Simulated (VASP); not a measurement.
# Tm: magnetic orders, part 2 of 3

Wanted: the lowest of several collinear orders of Tm. The start is a cell from a database of measured crystal structures.

VASP 6.6.1, plane waves and PAW; the level of theory is named at each step.

Still holding for the runs below: The magnetic state follows from one typed start and may not be the lowest. The k-mesh is coarse for a metal.

So far, largest spin moment in the PAW sphere (μB): step 2 (magnetic order, start order fm, signs ++++) 1.19.

### 3. Magnetic order, start order AFM 1, signs ++--

This step: PBE, spin-polarised, from moments of both signs; plane waves and PAW (Tm) (VASP 6.6.1).

Contents of INCAR:

```
SYSTEM = Tm
PREC = Accurate
ENCUT = 420
EDIFF = 1E-06
NELM = 150
ISMEAR = 0
SIGMA = 0.05
LREAL = .FALSE.
ALGO = Normal
GGA = PE
NBANDS = 59
ISPIN = 2
MAGMOM = 2 2 -2 -2
LMAXMIX = 6
AMIX = 0.2
BMIX = 1E-04
AMIX_MAG = 0.8
BMIX_MAG = 1E-04
LORBIT = 11
LWAVE = .FALSE.
LCHARG = .TRUE.
KPAR = 2
```

Contents of POSCAR:

```
Tm
1.0
    3.5375000000      0.0000000000      0.0000000000
   -1.7687500000      3.0635648659      0.0000000000
    0.0000000000      0.0000000000     11.1092000000
Tm
4
Direct
    0.6666666667      0.3333333333      0.3750000000
    0.6666666667      0.3333333333      0.8750000000
    0.3333333333      0.6666666667      0.1250000000
    0.3333333333      0.6666666667      0.6250000000
```

Contents of KPOINTS:

```
Automatic mesh
0
Gamma
6 6 2
0 0 0
```

Potentials, in the order of the species: Tm (PBE family, release 64).

Started as:

```
mpirun -np 2 vasp_std
```

What it wrote:

```text
[... set-up lines as in an earlier step ...]
 entering main loop
       N       E                     dE             d eps       ncg     rms          rms(c)
DAV:   1     0.104663715059E+04    0.10466E+04   -0.19811E+04  4681   0.769E+03
DAV:   2     0.304704840911E+03   -0.74193E+03   -0.66757E+03  5099   0.140E+03
DAV:   3     0.527151878613E+02   -0.25199E+03   -0.24343E+03  3939   0.347E+02
[... 31 lines left out ...]
DAV:  35    -0.154197637448E+02   -0.89228E-05   -0.60046E-05  5816   0.113E-01    0.102E-01
DAV:  36    -0.154197682638E+02   -0.45190E-05   -0.62243E-06  3474   0.569E-02    0.115E-01
DAV:  37    -0.154197687340E+02   -0.47014E-06   -0.25277E-06  2241   0.572E-02
   1 F= -.15419769E+02 E0= -.15375792E+02  d E =-.879534E-01  mag=    -0.0000
```

The job ended after 5.1 min (2 MPI ranks of AMD EPYC 7R43, shared host; peak memory 0.57 GiB; 10 min of CPU time).

OUTCAR, selected parts (step 3):

```text
 Found     14 irreducible k-points:

   NELECT =      92.0000    total number of electrons

 E-fermi :   2.2233
[... 48 lines left out ...]
  band No.  band energies     occupation
    ...
     41       2.0924      0.99989
     42       2.1188      0.99844
     43       2.1696      0.93545
     44       2.1993      0.75098
     45       2.2230      0.50306
     46       2.2239      0.49318
     47       2.2262      0.46758
     48       2.2282      0.44485
     49       2.3070      0.00895
     50       2.6207      0.00000
    ...

  Total        1.0096822      1.0096822      3.2379275      0.0000000     -0.0000000      0.0000000
  in kB       13.4365867     13.4365867     43.0894937      0.0000000     -0.0000000      0.0000000
  external PRESSURE =      23.3208890 kB  Pullay stress =       0.0000000 kB

 POSITION                                       TOTAL-FORCE (eV/Angst)
 -----------------------------------------------------------------------------------
      1.76875      1.02119      4.16595        -0.000000     -0.000000      0.000000
      1.76875      1.02119      9.72055        -0.000000      0.000000      0.000000
     -0.00000      2.04238      1.38865         0.000000      0.000000      0.000000
     -0.00000      2.04238      6.94325         0.000000     -0.000000      0.000000
 -----------------------------------------------------------------------------------
    total drift:                                0.000000     -0.000000      0.000000

  FREE ENERGIE OF THE ION-ELECTRON SYSTEM (eV)
  ---------------------------------------------------
  free  energy   TOTEN  =       -15.4197687340 eV

  energy  without entropy=      -15.3318153252  energy(sigma->0) =      -15.37579203

 total charge
# of ion       s       p       d       f       tot
--------------------------------------------------
    1        2.220   5.941   0.412  12.517  21.090
    2        2.220   5.941   0.412  12.517  21.090
    3        2.220   5.941   0.412  12.517  21.090
    4        2.220   5.941   0.412  12.517  21.090
--------------------------------------------------
tot          8.878  23.764   1.648  50.067  84.358

 magnetization (x)
# of ion       s       p       d       f       tot
--------------------------------------------------
    1        0.004  -0.015   0.009   1.249   1.248
    2        0.004  -0.015   0.009   1.249   1.248
    3       -0.004   0.015  -0.009  -1.249  -1.248
    4       -0.004   0.015  -0.009  -1.249  -1.248
--------------------------------------------------
tot          0.000   0.000   0.000   0.000   0.000

[... 9 parts as in an earlier step ...]

[... 4 further parts left out ...]
```

Numbers from this step:

| Item | Value |
| --- | --- |
| electronic cycles | 37 |
| free energy (TOTEN) | -15.42 eV |
| energy at zero smearing | -15.38 eV |
| Fermi energy | 2.223 eV |

Spin moment in the PAW sphere by atom:

| atom | spin moment in the PAW sphere (μB) |
| --- | --- |
| Tm1 | 1.25 |
| Tm2 | 1.25 |
| Tm3 | -1.25 |
| Tm4 | -1.25 |

Spin density in the ac plane at fractional y = 0.333, with atoms of Tm within 0.2 Å of it.

Values in e/Å³, 24 rows by 14 columns, each cell a mean:
```
0.0 0.0 0.0 0.0 0.0 0.0 0.0 0.0 0.0 0.0 0.0 0.0 0.0 0.0
0.0 0.0 0.0 0.0 0.0 0.0 0.0 0.1 0.4 0.6 0.5 0.2 0.1 0.0
0.0 0.0 0.0 0.0 0.0 0.0 0.0 0.5 1.3 1.8 1.6 0.8 0.2 0.0
0.0 0.0 0.0 0.0 0.0 0.0 0.0 0.4 0.9 1.3 1.1 0.6 0.2 0.0
0.0 0.0 0.0 0.0 0.0 0.0 0.0 0.0 0.1 0.2 0.2 0.0 0.0 0.0
0.0 0.0 0.0 0.0 0.0 0.0 0.0 0.0 0.0 0.0 0.0 0.0 0.0 0.0
0.0 0.0 0.0 0.0 0.0 0.0 0.0 0.0 0.0 0.0 0.0 0.0 0.0 0.0
0.0 0.0 0.0 0.0 0.0 0.0 0.0 0.0 0.0 0.0 0.0 0.0 0.0 0.0
0.0 0.0 0.0 0.0 0.0 0.0 0.0 0.0 0.0 0.0 0.0 0.0 0.0 0.0
0.0 0.0 0.0 0.0 0.0 0.0 0.0 0.0 0.0 0.0 0.0 0.0 0.0 0.0
0.0 0.0 0.0 0.0 0.0 0.0 0.0 0.0 0.0 0.0 0.0 0.0 0.0 0.0
0.0 0.0 0.0 0.0 0.0 0.0 0.0 0.0 0.0 0.0 0.0 0.0 0.0 0.0
0.0 0.0 0.0 0.0 0.0 0.0 0.0 0.0 0.0 0.0 0.0 0.0 0.0 0.0
0.0 0.0 0.0 0.0 0.0 0.0 0.0 0.1 0.4 0.6 0.5 0.2 0.1 0.0
0.0 0.0 0.0 0.0 0.0 0.0 0.0 0.5 1.3 1.8 1.6 0.8 0.2 0.0
0.0 0.0 0.0 0.0 0.0 0.0 0.0 0.4 0.9 1.3 1.1 0.6 0.2 0.0
0.0 0.0 0.0 0.0 0.0 0.0 0.0 0.0 0.1 0.2 0.2 0.0 0.0 0.0
0.0 0.0 0.0 0.0 0.0 0.0 0.0 0.0 0.0 0.0 0.0 0.0 0.0 0.0
0.0 0.0 0.0 0.0 0.0 0.0 0.0 0.0 0.0 0.0 0.0 0.0 0.0 0.0
0.0 0.0 0.0 0.0 0.0 0.0 0.0 0.0 0.0 0.0 0.0 0.0 0.0 0.0
0.0 0.0 0.0 0.0 0.0 0.0 0.0 0.0 0.0 0.0 0.0 0.0 0.0 0.0
0.0 0.0 0.0 0.0 0.0 0.0 0.0 0.0 0.0 0.0 0.0 0.0 0.0 0.0
0.0 0.0 0.0 0.0 0.0 0.0 0.0 0.0 0.0 0.0 0.0 0.0 0.0 0.0
0.0 0.0 0.0 0.0 0.0 0.0 0.0 0.0 0.0 0.0 0.0 0.0 0.0 0.0
```
Columns run along a (3.5 Å), rows up along c (11.1 Å). Atoms in or near the plane, at fractional coordinates: Tm at (0.67, 0.37), Tm at (0.67, 0.87).

Valence density in the ac plane at fractional y = 0.333, with atoms of Tm within 0.2 Å of it. It is the smooth field of the valence electrons, not physical close to the nuclei.

Ten steps, logarithmic in the rise over the least value, from '0' (0 e/Å³) to '9' (20 e/Å³), each cell a mean:
```
00000001232210
00000135777642
10000258999863
00000147899863
00000013565421
00000000111000
00000000000000
01110000000000
12221000000000
11211000000000
00000000000000
00000000000000
00000001232210
00000135777642
10000258999863
00000147899863
00000013565421
00000000111000
00000000000000
01110000000000
12221000000000
11211000000000
00000000000000
00000000000000
```
Columns run along a (3.5 Å), rows up along c (11.1 Å). Atoms in or near the plane, at fractional coordinates: Tm at (0.67, 0.37), Tm at (0.67, 0.87).

The largest moment at the end is 1.25 μB, and the cell's total moment is 0.00 μB.

### 4. Magnetic order, start order AFM 2, signs +-+-

INCAR, as its differences from that of step 3:

```diff
@@ -12,3 +12,3 @@
 ISPIN = 2
-MAGMOM = 2 2 -2 -2
+MAGMOM = 2 -2 2 -2
 LMAXMIX = 6
@@ -20,3 +20,3 @@
 LWAVE = .FALSE.
-LCHARG = .TRUE.
+LCHARG = .FALSE.
 KPAR = 2
```

POSCAR is that of step 3.

KPOINTS is that of step 3.

Started as:

```
mpirun -np 2 vasp_std
```

What it wrote:

```text
[... set-up lines as in an earlier step ...]
 entering main loop
       N       E                     dE             d eps       ncg     rms          rms(c)
DAV:   1     0.104271397483E+04    0.10427E+04   -0.20131E+04  4697   0.769E+03
DAV:   2     0.305666318853E+03   -0.73705E+03   -0.66197E+03  5041   0.138E+03
DAV:   3     0.528217814922E+02   -0.25284E+03   -0.24435E+03  3955   0.352E+02
DAV:   4     0.199300551193E+01   -0.50829E+02   -0.49190E+02  5135   0.156E+02
[...]
DAV:  78    -0.154559719641E+02   -0.31539E-05   -0.28406E-06  2128   0.525E-02    0.417E-01
DAV:  79    -0.154559737633E+02   -0.17992E-05   -0.27685E-06  2317   0.212E-02    0.422E-01
DAV:  80    -0.154559734150E+02    0.34838E-06   -0.49484E-06  1850   0.734E-02
   1 F= -.15455973E+02 E0= -.15414170E+02  d E =-.836073E-01  mag=    -0.0000
```

It took 9.9 min on 2 MPI ranks; peak memory 0.58 GiB.

From OUTCAR (step 4):

```text
  Total        1.1496605      1.1496605      3.1504269      0.0000000      0.0000000      0.0000000
  in kB       15.2993819     15.2993819     41.9250580      0.0000000      0.0000000      0.0000000
  external PRESSURE =      24.1746073 kB  Pullay stress =       0.0000000 kB

 POSITION                                       TOTAL-FORCE (eV/Angst)
 -----------------------------------------------------------------------------------
      1.76875      1.02119      4.16595        -0.000000      0.000000     -0.026467
      1.76875      1.02119      9.72055        -0.000000      0.000000     -0.026467
     -0.00000      2.04238      1.38865         0.000000      0.000000      0.026467
     -0.00000      2.04238      6.94325         0.000000      0.000000      0.026467
 -----------------------------------------------------------------------------------
    total drift:                               -0.000000      0.000000     -0.000000

  FREE ENERGIE OF THE ION-ELECTRON SYSTEM (eV)
  ---------------------------------------------------
  free  energy   TOTEN  =       -15.4559734150 eV

  energy  without entropy=      -15.3723661323  energy(sigma->0) =      -15.41416977

 magnetization (x)
# of ion       s       p       d       f       tot
--------------------------------------------------
    1        0.003  -0.029  -0.027   1.256   1.204
    2       -0.003   0.029   0.027  -1.256  -1.204
    3        0.003  -0.029  -0.027   1.256   1.204
    4       -0.003   0.029   0.027  -1.256  -1.204
--------------------------------------------------
tot          0.000   0.000   0.000   0.000   0.000

[... 2 parts as in an earlier step ...]

[... 1 further part left out ...]
[key lines of the parts left out:]
E-fermi :   2.2206
```

The largest moment at the end is 1.20 μB, and the cell's total moment is 0.00 μB.

### 5. Magnetic order, start order ferri 3, signs +++-

INCAR, as its differences from that of step 4:

```diff
@@ -12,3 +12,3 @@
 ISPIN = 2
-MAGMOM = 2 -2 2 -2
+MAGMOM = 2 2 2 -2
 LMAXMIX = 6
```

POSCAR is that of step 4.

KPOINTS is that of step 4.

Started as:

```
mpirun -np 2 vasp_std
```

What it wrote:

```text
[... set-up lines as in an earlier step ...]
 entering main loop
       N       E                     dE             d eps       ncg     rms          rms(c)
DAV:   1     0.105272375915E+04    0.10527E+04   -0.19874E+04  4694   0.770E+03
DAV:   2     0.302297311931E+03   -0.75043E+03   -0.67574E+03  5178   0.141E+03
DAV:   3     0.511865392264E+02   -0.25111E+03   -0.24234E+03  4003   0.344E+02
DAV:   4     0.109203937382E+01   -0.50094E+02   -0.48457E+02  5299   0.154E+02
[...]
DAV:   8    -0.286679712093E+03   -0.99246E+01   -0.33338E+02  6324   0.191E+02    0.755E+02
DAV:   9    -0.326060839645E+03   -0.39381E+02   -0.11288E+02  6568   0.832E+01    0.607E+02
DAV:  10    -0.576748079656E+02    0.26839E+03   -0.11551E+02  5274   0.380E+02    0.464E+02
[... 130 further cycles ...]
DAV: 141    -0.158024714426E+02    0.61426E+00   -0.13103E-01  5813   0.102E+01    0.324E+01
DAV: 142    -0.161742782157E+02   -0.37181E+00   -0.27927E-01  5824   0.941E+00    0.368E+01
DAV: 143    -0.160677930569E+02    0.10649E+00   -0.32115E-02  5864   0.574E+00    0.378E+01
DAV: 144    -0.160620863499E+02    0.57067E-02   -0.18650E-02  6264   0.345E+00    0.388E+01
[...]
DAV: 148    -0.165614521223E+02   -0.13268E+00   -0.86073E-03  6056   0.309E+00    0.422E+01
DAV: 149    -0.165807104844E+02   -0.19258E-01   -0.15954E-03  6397   0.131E+00    0.423E+01
DAV: 150    -0.165769967995E+02    0.37137E-02   -0.83497E-04  6464   0.591E-01
 -----------------------------------------------------------------------------
|                                                                             |
|           W    W    AA    RRRRR   N    N  II  N    N   GGGG   !!!           |
|           W    W   A  A   R    R  NN   N  II  NN   N  G    G  !!!           |
|           W    W  A    A  R    R  N N  N  II  N N  N  G       !!!           |
|           W WW W  AAAAAA  RRRRR   N  N N  II  N  N N  G  GGG   !            |
|           WW  WW  A    A  R   R   N   NN  II  N   NN  G    G                |
|           W    W  A    A  R    R  N    N  II  N    N   GGGG   !!!           |
|                                                                             |
|     The electronic self-consistency was not achieved in the given           |
|     number of steps (NELM). The forces and other quantities evaluated       |
|     might not be reliable so examine the results carefully. If you find     |
|     spurious results, we suggest increasing NELM, if you were close to      |
|     convergence or switching to a different ALGO or adjusting the           |
|     density mixing parameters otherwise.                                    |
|                                                                             |
 -----------------------------------------------------------------------------

   1 F= -.16576997E+02 E0= -.16563712E+02  d E =-.265696E-01  mag=     0.0012
```

Run time: 18 min. Hardware: 2 MPI ranks; peak memory 0.59 GiB.

Parts of OUTCAR (step 5):

```text
 spin component 1
 k-point     1 :       0.0000    0.0000    0.0000
  band No.  band energies     occupation
    ...
     43       2.3021      1.00000
     44       2.3947      0.99999
     45       2.3948      0.99999
     46       2.4055      0.99998
     47       2.4061      0.99997
     48       2.6655      0.00051
     49       3.5550      0.00000
     50       4.0538      0.00000
     51       4.0966      0.00000
     52       4.9642      0.00000
    ...

 k-point     2 :       0.1667   -0.0000    0.0000
  band No.  band energies     occupation
    ...
     43       2.3046      1.00000
     44       2.3407      1.00000
     45       2.3442      1.00000
     46       2.3919      1.00000
     47       2.4094      0.99996
     48       2.6714      0.00028
     49       3.1087      0.00000
     50       3.6783      0.00000
     51       3.7291      0.00000
     52       4.0336      0.00000
    ...

  Total       25.8420226     25.8420226   -245.9712675      0.0000000     -0.0000000      0.0000000
  in kB      343.8988875    343.8988875  -3273.3213805      0.0000000     -0.0000000      0.0000000
  external PRESSURE =    -861.8412019 kB  Pullay stress =       0.0000000 kB

 POSITION                                       TOTAL-FORCE (eV/Angst)
 -----------------------------------------------------------------------------------
      1.76875      1.02119      4.16595         0.000000     -0.000000     -2.889974
      1.76875      1.02119      9.72055         0.000000     -0.000000      2.889974
     -0.00000      2.04238      1.38865         0.000000      0.000000     -0.000000
     -0.00000      2.04238      6.94325        -0.000000      0.000000     -0.000000
 -----------------------------------------------------------------------------------
    total drift:                               -0.000798      0.000461      0.000000

  FREE ENERGIE OF THE ION-ELECTRON SYSTEM (eV)
  ---------------------------------------------------
  free  energy   TOTEN  =       -16.5769967995 eV

  energy  without entropy=      -16.5504272172  energy(sigma->0) =      -16.56371201

 magnetization (x)
# of ion       s       p       d       f       tot
--------------------------------------------------
    1       -0.003   0.028   0.033  -0.373  -0.315
    2       -0.003   0.028   0.033  -0.373  -0.315
    3        0.003   0.001   0.051   0.097   0.152
    4        0.003  -0.012   0.006   3.221   3.218
--------------------------------------------------
tot          0.000   0.045   0.123   2.572   2.740

[... 9 parts as in an earlier step ...]

[... 15 further parts left out ...]
[key lines of the parts left out:]
E-fermi :   2.5494
```

The electronic loop did not meet EDIFF within NELM cycles, so this run is left out of the comparison.

### A fault in the set-up: the electronic cycle stopped too early and LASPH was left off

The electronic cycle of the single point in step 4 ended like this:

```text
DAV:  78    -0.154559719641E+02   -0.31539E-05   -0.28406E-06  2128   0.525E-02    0.417E-01
DAV:  79    -0.154559737633E+02   -0.17992E-05   -0.27685E-06  2317   0.212E-02    0.422E-01
DAV:  80    -0.154559734150E+02    0.34838E-06   -0.49484E-06  1850   0.734E-02
```

It met EDIFF = 1e-06 eV while the density's residual, rms(c) in the last column, was still 0.042. EDIFF only tests the change in energy from one step to the next, and that can pause while the density is still moving.

The input of the same run doesn't set LASPH, which is off by default. Inside the PAW spheres, exchange and correlation then miss part of what the density's non-spherical shape contributes. That usually matters most for d and f shells, such as those of Tm, and VASP doesn't warn of it.

The rerun has a tighter EDIFF and turns LASPH on. Its thresholds are tighter too, and the first input is also run with tightened thresholds, to tell their effect from the setting's. Gentler mixing helps it to converge. Changes to INCAR:

```diff
-EDIFF = 1E-06
+EDIFF = 1E-09
-NELM = 150
+NELM = 300
-AMIX = 0.2
+AMIX = 0.1
-BMIX = 1E-04
+BMIX = 1
-AMIX_MAG = 0.8
+AMIX_MAG = 0.4
-BMIX_MAG = 1E-04
+BMIX_MAG = 1
-KPAR = 2
+KPAR = 4
+AMIN = 0.01
+LASPH = .TRUE.
```

KPAR shares the k points among the ranks. The runs side by side:

| run | EDIFF (eV) | last rms(c) | LASPH | largest atomic moment (μB) | largest force (eV/Å) | wall time |
| --- | --- | --- | --- | --- | --- | --- |
| first run | 1e-06 | 4.2e-02 | off | 1.204 | 0.026 | 9.9 min |
| tighter thresholds and a steadier solver | 1e-08 | 7.1e-04 | off | 1.203 | 0.025 | 13 min |
| test | 1e-08 | 5.5e-04 | on | 1.254 | 0.071 | 8.6 min |
| rerun | 1e-09 | 1.3e-05 | on | 1.254 | 0.071 | 10 min |

The last step of the series changes these results by at most 0.001 μB and 0.001 eV/Å, which is about how well the rerun is converged in these settings. The first run was on 2 MPI ranks of AMD EPYC 7R43 (Zen 3), shared host. The new runs used another build of VASP 6.6.1, on 4 MPI ranks of AMD EPYC (Zen 4) in a virtual machine, shared host.

The same test was made on these other runs of the study:

| run | quantity | first | rerun | wall time, on various hosts |
| --- | --- | --- | --- | --- |
| PBE single point, MAGMOM 2 2 -2 -2 (step 3), with tighter thresholds too in the rerun | pressure (GPa) | 2.33 | 2.60 | 5.1 min (2 ranks) → 4.2 min (4 ranks) |
|  | largest atomic moment (μB) | 1.248 | 1.303 |  |

The largest atomic moment goes from 1.204 to 1.254 μB (+4.2 %) and the largest force goes from 0.026 to 0.071 eV/Å. Single force components change by up to 0.045 eV/Å. An open f shell has many self-consistent states close together, and a small change of settings can tip a run from one into another. So part of these changes can be a change of state, and no run here is shown to hold the lowest.

### Going back to the run that failed

The single point in step 5 didn't reach self-consistency in the 150 steps that NELM allowed. Late in its longest cycle it stood at:

```text
DAV: 148    -0.165614521223E+02   -0.13268E+00   -0.86073E-03  6056   0.309E+00    0.422E+01
DAV: 149    -0.165807104844E+02   -0.19258E-01   -0.15954E-03  6397   0.131E+00    0.423E+01
DAV: 150    -0.165769967995E+02    0.37137E-02   -0.83497E-04  6464   0.591E-01
```

VASP says so:

```text
|     The electronic self-consistency was not achieved in the given           |
|     number of steps (NELM). The forces and other quantities evaluated       |
|     might not be reliable so examine the results carefully. If you find     |
|     spurious results, we suggest increasing NELM, if you were close to      |
|     convergence or switching to a different ALGO or adjusting the           |
|     density mixing parameters otherwise.                                    |
```

The new tries, beside the failed run:

| run | outcome | wall time |
| --- | --- | --- |
| first run | not converged after 150 cycles | 18 min |
| the same settings | not converged after 150 cycles | 4.4 min |
| more electronic steps | stopped with an error | 7.2 min |
| gentler mixing of the density and more electronic steps | not converged after 400 cycles | 12 min |
| direct minimisation of the orbitals in place of density mixing and more electronic steps | converged after 276 cycles | 6.7 min |

The first run was on 2 MPI ranks of AMD EPYC 7R43 (Zen 3), shared host. The new runs used another build of VASP 6.6.1, on 8 MPI ranks of AMD EPYC (Zen 4) in a virtual machine, shared host. The input that converged differs from the first in these lines:

```diff
-NELM = 150
+NELM = 400
-ALGO = Normal
+ALGO = All
+ISEARCH = 1
```

VASP rounds the bands to 60 for these ranks. Started by `mpirun -np 8 vasp_std`, it ends with:

```text
CGA: 274    -0.154621147538E+02   -0.55682E-06   -0.52912E-06   840   0.672E-04  -0.399E-05
 gam= 0.525 g(H,U,f)=  0.178E-04 0.255E-04 0.239E-04 ort(H,U,f) = 0.378E-04 0.950E-06-0.427E-04
 gam= 0.525 trial= 0.021  step=  0.0380 mean=  0.0209
CGA: 275    -0.154621160299E+02   -0.12762E-05   -0.12381E-05   840   0.134E-03   0.444E-05
 gam= 1.988 g(H,U,f)=  0.133E-04 0.914E-04 0.290E-04 ort(H,U,f) = 0.214E-04-0.146E-04-0.228E-05
 gam= 1.988 trial= 0.023  step=  0.0089 mean=  0.0226
CGA: 276    -0.154621166373E+02   -0.60738E-06   -0.63191E-06   840   0.498E-04   0.360E-05
 gam= 0.372 g(H,U,f)=  0.976E-05 0.138E-04 0.262E-04 ort(H,U,f) = 0.220E-04-0.123E-04-0.615E-05
 gam= 0.372 trial= 0.021  step=  0.0072 mean=  0.0213
 final diagonalization occupied
   1 F= -.15462117E+02 E0= -.15421587E+02  d E =-.810601E-01  mag=     2.1930
```

Among its results: energy -15.4216 eV; no gap; pressure 2.45 GPa; moment of the cell 2.193 μB. The atoms that started with a large moment end with +1.21, +1.21, +1.17 and -1.22 μB. A cycle that is hard to converge can have several self-consistent states close together, and this doesn't show that it found the lowest.

[end of part 2 of 3]

[Lines on the potential files, build, host, timing and source positions are cut from VASP's logs without a mark.]

[Logs are printed without paths, hosts, clocks, repeated set-up lines and the standing remarks that a program may print on its own settings, such as how far it seeks lower states.]

[Hosts, paths, dates, database ids (printed as entryN), source tags and the programs' standing remarks are cut or masked in the printed files.]

[Runs that stopped without an error message from VASP are left out.]

[In band tables of VASP the shares of atoms and orbitals are scaled to a sum of 1 inside the atoms' spheres.]
